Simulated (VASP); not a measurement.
Crystal: SnC2.

```
Sn C
1.0
     4.98769    0.00000    0.00000
     0.00000    5.13956    0.00000
     0.00000    0.00000    3.35710
Sn C
2 4
Direct
  0.50000 0.50000 0.50000
  0.00000 0.00000 0.00000
  0.22500 0.82500 0.50000
  0.72500 0.67500 0.00000
  0.77500 0.17500 0.50000
  0.27500 0.32500 0.00000
```

* Program: VASP 6.6.1
* Task: relaxation of cell and atoms
* Functional: PBE
* Potentials or basis: VASP PAW PBE potentials, release 64 (Sn_d, C)
* Cutoff: 600 eV
* k mesh: 4 × 4 × 6
* Occupations: gaussian, width 0.1 eV
* Spin: no spin polarisation

At the start: pressure 9.9 GPa; volume 14.34 Å³/atom.

Problem. Where does the relaxation end?

Solution. Over 34 steps the energy falls by 1572.5 meV/atom and the volume is 14.00 Å³/atom (-2.4 %); space group Pnnm (No. 58, to 0.1 Å) before and after.

Step by step:
```tsv
step	energy change (eV)	largest force (eV/Å)	pressure (GPa)	volume (Å³)
1	0.0000	0.3937	9.86	86.06
2	-0.1833	0.3259	-5.08	97.49
3	-0.2469	0.3530	-0.85	93.33
4	-0.2883	0.3165	-0.77	92.96
5	-0.3868	0.4198	-0.70	91.78
6	-0.5983	0.9454	-1.25	89.04
7	-1.9970	1.1226	-5.49	82.02
8	-2.4208	17.4034	87.26	61.62
9	-3.0712	0.6550	-6.79	78.67
10	-5.0323	1.6500	6.05	70.84
11	-5.3818	6.6600	27.93	66.41
12	-5.3500	3.5120	13.48	68.71
13	-5.4579	5.0200	19.46	67.57
14	-5.8498	4.3732	16.12	68.11
15	-6.7808	2.7064	7.99	69.72
16	-7.7994	0.1558	-1.08	72.94
17	-7.9320	2.4843	-4.63	79.30
18	-8.1389	1.4779	-3.77	76.45
19	-8.4935	1.9803	-1.41	76.35
20	-8.8149	2.5910	2.93	76.08
21	-8.8254	2.7415	4.53	75.98
22	-9.0994	1.6610	4.61	76.84
23	-9.1465	1.1625	5.48	77.35
24	-9.2928	1.0207	1.88	78.90
25	-9.3194	1.1018	-0.37	79.95
26	-9.3719	0.2978	-0.04	80.32
27	-9.3769	0.3774	0.27	80.47
28	-9.3941	0.2387	1.30	80.65
29	-9.4028	0.0502	2.76	80.89
30	-9.4143	0.1358	2.13	81.55
31	-9.4291	0.4765	0.17	83.54
32	-9.4345	0.1119	-0.44	84.21
33	-9.4348	0.0395	-0.32	84.09
34	-9.4351	0.0345	-0.02	84.01
```

Final structure:
```xyz
6
Lattice="2.6236 0.0000 0.0000 0.0000 6.0073 0.0000 0.0000 0.0000 5.3304" Properties=species:S:1:pos:R:3 pbc="T T T"
Sn    1.3118    3.0036    2.6652
Sn    0.0000    0.0000    0.0000
C     0.6629    5.7671    2.6652
C     1.9747    3.2438    5.3304
C     1.9607    0.2402    2.6652
C     0.6489    2.7634    0.0000
```

Caveat: the highest band isn't always empty, so the run may have too few bands; a cell axis changed by over 15 % at a fixed basis, so the end point is rough.

Timing: the PBE cell relaxation behind this (6 atoms in its input) took 19 min of wall time on one MPI rank of Intel Xeon Platinum 8488C (Sapphire Rapids). Launch command: `mpirun -np 1 vasp_std > vasp.out`. The host was shared, so the time is rough.

Follow-up:

There is a warning in the output of the VASP run above:

```
Your highest band is occupied at some k-points! Unless you are
performing a calculation for an insulator or semiconductor, without
unoccupied bands, you have included TOO FEW BANDS!! Please increase
the parameter NBANDS in file INCAR to ensure that the highest band
is unoccupied at all k-points. It is always recommended to include
a few unoccupied bands to accelerate the convergence of
molecular-dynamics runs (even for insulators or semiconductors),
since the presence of unoccupied bands improves wavefunction
prediction and helps to suppress 'band-crossings'.
```

With 26 bands the highest one wasn't always empty. A run without an empty band can't tell whether further states should be occupied, and if they should, its results are off.

So the calculation was run again with this line in the INCAR, and nothing else changed:

```
NBANDS = 37
```

The warning no longer appears.

|  | first run | second run |
| --- | --- | --- |
| relaxed volume per atom (Å³) | 14.00 | 13.97 |
| relaxed length of the first cell vector (Å) | 2.624 | 2.623 |
| relaxed length of the second cell vector (Å) | 6.007 | 5.997 |
| relaxed length of the third cell vector (Å) | 5.330 | 5.328 |

Here the values hardly move, which could only be known by checking.

Both runs used VASP 6.6.1, the later one in a build with local bug fixes. The second took 36 min on one core of an Intel Xeon Platinum 8375C, on a shared host.
